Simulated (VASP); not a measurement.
# HfS2 in VASP: vibrations by perturbation theory with PBE

Aim: the vibrations by perturbation theory of HfS2 with PBE.

Program: VASP 6.6.1. These are calculated values, not measurements. Logs are shortened: lines on timing, memory, paths and dates and some standing lists are left out, and cuts for length are marked.

**1. The cell of the first run**

The cell holds a sheet with vacuum, 3 atoms: a = 3.652 Å, b = 3.652 Å, c = 29.874 Å, α = 90.00°, β = 90.00°, γ = 120.00°.

**2. Vibrations by perturbation theory, PBE**

Contents of INCAR:

```
ALGO = Normal ; DIPOL = 0.5 0.5 0.301
EDIFF = 1E-8 ; ENCUT = 500
GGA = PE ; GGA_COMPAT = F
IBRION = 8 ; IDIPOL = 3
ISIF = 2 ; ISMEAR = 0
LASPH = T ; LCHARG = F
LDIPOL = T ; LREAL = F
LWAVE = F ; NELM = 120
NELMDL = -8 ; NSW = 1
PREC = Accurate ; SIGMA = 0.01
```

Contents of KPOINTS:

```
k-points
0
Gamma
  12 12 1
```

Contents of POSCAR:

```
HfS2
1.0
    3.6515094846      0.0000000000      0.0000000000
   -1.8257547423      3.1622999759      0.0000000000
    0.0000000000      0.0000000000     29.8737850000
Hf S
1 2
Direct
    0.0000000000      0.0000000000      0.3012673333
    0.6666666667      0.3333333333      0.2528468034
    0.3333333333      0.6666666667      0.3496878632
```

Potentials or basis: VASP PAW PBE potentials, release 64 (Hf_pv, S).

Command:

```
$ cat potpaw_PBE.64/Hf_pv/POTCAR potpaw_PBE.64/S/POTCAR > POTCAR
$ mpirun -np 1 vasp_std > vasp.out
```

OUTCAR:

```text
EDIFF = 1E-8
   ENCUT = 500
   GGA = PE
   IBRION = 8
   ISIF = 2
   ISMEAR = 0
   LASPH = T
   LREAL = F
   NELM = 120
   NELMDL = -8
   NSW = 1
   PREC = Accurate

 ion  position               nearest neighbor table
   1  0.000  0.000  0.301-   2 2.56   3 2.56   2 2.56   3 2.56   2 2.56   3 2.56
   2  0.667  0.333  0.253-   1 2.56   1 2.56   1 2.56
   3  0.333  0.667  0.350-   1 2.56   1 2.56   1 2.56

  LATTYP: Found a hexagonal cell.
 ALAT       =     3.6515094846
 C/A-ratio  =     8.1812152278

  Lattice vectors:

 A1 = (   3.6515094846,   0.0000000000,   0.0000000000)
 A2 = (  -1.8257547423,   3.1622999759,   0.0000000000)
 A3 = (   0.0000000000,   0.0000000000,  29.8737850000)

Analysis of symmetry for initial positions (statically):
=====================================================================
 Subroutine PRICEL returns:
 Original cell was already a primitive cell.

 Routine SETGRP: Setting up the symmetry group for a
 hexagonal supercell.

 Subroutine GETGRP returns: Found 12 space group operations
 (whereof  6 operations were pure point group operations)
 out of a pool of 24 trial point group operations.

The static configuration has the point symmetry C_3v.
 The point group associated with its full space group is D_3d.

Analysis of symmetry for dynamics (positions and initial velocities):
=====================================================================
 Subroutine PRICEL returns:
 Original cell was already a primitive cell.

 Routine SETGRP: Setting up the symmetry group for a
 hexagonal supercell.

 Subroutine GETGRP returns: Found 12 space group operations
 (whereof  6 operations were pure point group operations)
 out of a pool of 24 trial point group operations.

The dynamic configuration has the point symmetry C_3v.
 The point group associated with its full space group is D_3d.

 Subroutine INISYM returns: Found 12 space group operations
 (whereof  6 operations are pure point group operations),
 and found     1 'primitive' translations

----------------------------------------------------------------------------------------

                                     Primitive cell

  volume of cell :     344.9576

  direct lattice vectors                    reciprocal lattice vectors
     3.651509485  0.000000000  0.000000000     0.273859346  0.158112767  0.000000000
    -1.825754742  3.162299976  0.000000000     0.000000000  0.316225534  0.000000000
     0.000000000  0.000000000 29.873785000     0.000000000  0.000000000  0.033474165

  length of vectors
     3.651509485  3.651509485 29.873785000     0.316225534  0.316225534  0.033474165

  position of ions in fractional coordinates (direct lattice)
     0.000000000  0.000000000  0.301267333
     0.666666667  0.333333333  0.252846803
     0.333333333  0.666666667  0.349687863

  ion indices of the primitive-cell ions
   primitive index   ion index
                 1           1
                 2           2
                 3           3

----------------------------------------------------------------------------------------

 KPOINTS: k-points

Automatic generation of k-mesh.
 Grid dimensions read from file:
 generate k-points for:   12   12    1

 Generating k-lattice:

  Cartesian coordinates                     Fractional coordinates (reciprocal lattice)
     0.022821612  0.013176064  0.000000000     0.083333333  0.000000000  0.000000000
[... 111 lines left out ...]
 cond. band min:      -3.2350209140   @ k =   0.5000   0.0000   0.0000
 fundamental gap:      1.3199355883
 Fermi energy:        -4.4201422047

 k-point     1 :       0.0000    0.0000    0.0000
  band No.  band energies     occupation
      1     -35.2316      2.00000
      2     -35.1233      2.00000
      3     -35.1233      2.00000
      4     -17.2926      2.00000
      5     -15.9218      2.00000
      6      -8.5348      2.00000
      7      -7.1233      2.00000
      8      -7.1233      2.00000
      9      -5.3855      2.00000
     10      -4.5550      2.00000
     11      -4.5550      2.00000
     12      -2.4643      0.00000
     13      -2.4643      0.00000
     14      -1.7313      0.00000
[... 313 lines left out ...]
      4     -15.8734      2.00000
      5     -15.8734      2.00000
      6      -8.2231      2.00000
      7      -7.8971      2.00000
      8      -7.8971      2.00000
      9      -6.3565      2.00000
     10      -6.3565      2.00000
     11      -6.2739      2.00000
     12      -1.7600      0.00000
     13      -0.9177      0.00000
     14      -0.9177      0.00000
     15       1.3716      0.00000

------------------------ aborting loop because EDIFF is reached ----------------------------------------

 vacuum level on the upper side and lower side of the slab       (xc-potential included)        -0.013        -0.014

  FORCE on cell =-STRESS in cart. coord.  units (eV):
  Direction    XX          YY          ZZ          XY          YZ          ZX
  --------------------------------------------------------------------------------------
  -------------------------------------------------------------------------------------
  Total       -0.2664937     -0.2664937     -0.2121070      0.0000000     -0.0000000      0.0000000
  in kB       -1.2377468     -1.2377468     -0.9851442      0.0000000     -0.0000000      0.0000000
  external PRESSURE =      -1.1535460 kB  Pullay stress =       0.0000000 kB

 VOLUME and BASIS-vectors are now :
 -----------------------------------------------------------------------------
  energy-cutoff  :      500.00
  volume of cell :      344.96
      direct lattice vectors                 reciprocal lattice vectors
     3.651509485  0.000000000  0.000000000     0.273859346  0.158112767  0.000000000
    -1.825754742  3.162299976  0.000000000     0.000000000  0.316225534  0.000000000
     0.000000000  0.000000000 29.873785000     0.000000000  0.000000000  0.033474165

 POSITION                                       TOTAL-FORCE (eV/Angst)
 -----------------------------------------------------------------------------------
      0.00000      0.00000      9.00000        -0.000000      0.000000     -0.000000
      1.82575      1.05410      7.55349        -0.000000      0.000000      0.065640
     -0.00000      2.10820     10.44650         0.000000     -0.000000     -0.065640
 -----------------------------------------------------------------------------------
    total drift:                               -0.000000     -0.000000      0.000004

  FREE ENERGIE OF THE ION-ELECTRON SYSTEM (eV)
  ---------------------------------------------------
  free  energy   TOTEN  =       -22.9230553544 eV

  energy  without entropy=      -22.9230553544  energy(sigma->0) =      -22.92305535

[... ionic steps 2 to 3 ...]

--------------------------------------- Ionic step        4  -------------------------------------------

------------------------ aborting loop because EDIFF is reached ----------------------------------------
[... 11 lines left out ...]
[... ionic steps 8 to 8 ...]

--------------------------------------- Ionic step        9  -------------------------------------------

 Free energy of the ion-electron system (eV)
  ---------------------------------------------------
  ---------------------------------------------------
  free energy    TOTEN  =        -0.13494928 eV

  energy without entropy =       -0.13494928

------------------------ aborting loop because EDIFF is reached ----------------------------------------

 INTERNAL STRAIN TENSOR  FOR ION    2  DIRECTION 3   (eV/Angst):
 -----------------------------------------------------------------------------
     9.65982 -0.00000  0.00000
    -0.00000  9.65982  0.00000
    -0.00000  0.00000 16.96164

 INTERNAL STRAIN TENSOR FOR ION    3 for displacements in x,y,z  (eV/Angst):
          X           Y           Z          XY          YZ          ZX
  --------------------------------------------------------------------------------
  x     0.00000     0.00000     0.00000     3.20469     0.00000    -9.94883
  y     3.20469    -3.20469     0.00000     0.00000   -10.89123     0.00000
  z    -9.65982    -9.65982   -16.96164     0.00000     0.00000     0.00000

 SECOND DERIVATIVES (NOT SYMMETRIZED)
 ------------------------------------
               1X          1Y          1Z          2X          2Y          2Z          3X          3Y          3Z
  1X    -3.364047    0.000000    0.000000    1.682023    0.000000    0.000000    1.682023    0.000000    0.000000
  1Y     0.000000   -3.364047    0.000000    0.000000    1.682023    0.000000    0.000000    1.682023    0.000000
  1Z     0.000000    0.000000  -19.089044    0.000000    0.000000    9.544522    0.000000    0.000000    9.544522
  2X     1.698708    0.000000    0.000000   -4.511144    0.000000    0.000000    2.812436    0.000000    0.000000
  2Y     0.000000    1.698708    0.000000    0.000000   -4.511144    0.000000    0.000000    2.812436    0.000000
  2Z     0.000000    0.000000    7.312503    0.000000    0.000000   -9.468766    0.000000    0.000000    2.156263
  3X     1.698708    0.000000    0.000000    2.812436    0.000000    0.000000   -4.511144    0.000000    0.000000
  3Y     0.000000    1.698708    0.000000    0.000000    2.812436    0.000000    0.000000   -4.511144    0.000000
  3Z     0.000000    0.000000    7.312503    0.000000    0.000000    2.156263    0.000000    0.000000   -9.468766

 Eigenvectors and eigenvalues of the dynamical matrix
 ----------------------------------------------------

   1 f  =    9.412941 THz    59.143254 2PiTHz  313.981921 cm-1    38.928779 meV
             X         Y         Z           dx          dy          dz
      0.000000  0.000000  8.999996    -0.000000   -0.000000   -0.000000
      1.825755  1.054100  7.553491    -0.000000   -0.000000   -0.707107
     -0.000000  2.108200 10.446500     0.000000    0.000000    0.707107
[... 43 lines left out ...]
   9 f/i=    0.562405 THz     3.533696 2PiTHz   18.759816 cm-1     2.325920 meV
             X         Y         Z           dx          dy          dz
      0.000000  0.000000  8.999996    -0.000000    0.000000    0.824234
      1.825755  1.054100  7.553491    -0.000000    0.000000    0.400399
     -0.000000  2.108200 10.446500    -0.000000    0.000000    0.400399

--------------------------------------------------------------------------------------------------------

 ELASTIC MODULI CONTR FROM IONIC RELAXATION (kBar)
 Direction    XX          YY          ZZ          XY          YZ          ZX
 --------------------------------------------------------------------------------
 XX         -87.5886    -61.5358   -130.9235      0.0000     44.2705     -0.0000
 YY         -61.5358    -87.5886   -130.9235     -0.0000    -44.2705      0.0000
 ZZ        -130.9235   -130.9235   -229.8880      0.0000      0.0000     -0.0000
 XY           0.0000     -0.0000      0.0000    -13.0264     -0.0000     40.4399
 YZ          44.2705    -44.2705      0.0000     -0.0000   -150.4546      0.0000
 ZX          -0.0000      0.0000     -0.0000     40.4399      0.0000   -125.5438
 --------------------------------------------------------------------------------

 vacuum level on the upper side and lower side of the slab         1.841         1.841
```

Run time: 23 min. Hardware: 1 thread of AMD EPYC 9R45 (Zen 5), shared host; peak memory 1.1 GiB.

Results:

| Quantity | Value |
| --- | --- |
| Highest phonon frequency at Γ, LO-TO splitting left out | 314 cm⁻¹ |

Phonon frequencies in cm⁻¹ (negative: imaginary):
```
              q point                      frequencies
(0.000, 0.000, 0.000)  -19 0 0 140 140 249 249 302 314
```

Caveat: some modes are imaginary; spin-orbit coupling is left out, which moves the levels of the heavy elements.

Checking the settings:

A setting needs another look in the VASP run above. The input combines linear response with the dipole correction (LDIPOL). VASP 6.6.1 accepts that, but its response along the slab's normal is then wrong, which can show as a false mode. The response step should run without the correction, or use finite differences.

The run was repeated with DIPOL, IDIPOL and LDIPOL removed from the response step, and nothing else changed.

|  | first run | second run |
| --- | --- | --- |
| lowest mode of the calculated cell (cm⁻¹) | -19 | 0 |
| highest mode of the calculated cell (cm⁻¹) | 314 | 314 |

A negative frequency stands for an imaginary one. With the change the lowest mode rises by 19 cm⁻¹. As far as this setting goes, the second run's values are the better ones. The other settings and the input cell are as before, and weren't tested.

Both runs used VASP 6.6.1, the later one in a build with local bug fixes that don't change this comparison. The second took 25 min on one core of an Intel Xeon Platinum 8259CL, on a shared host.
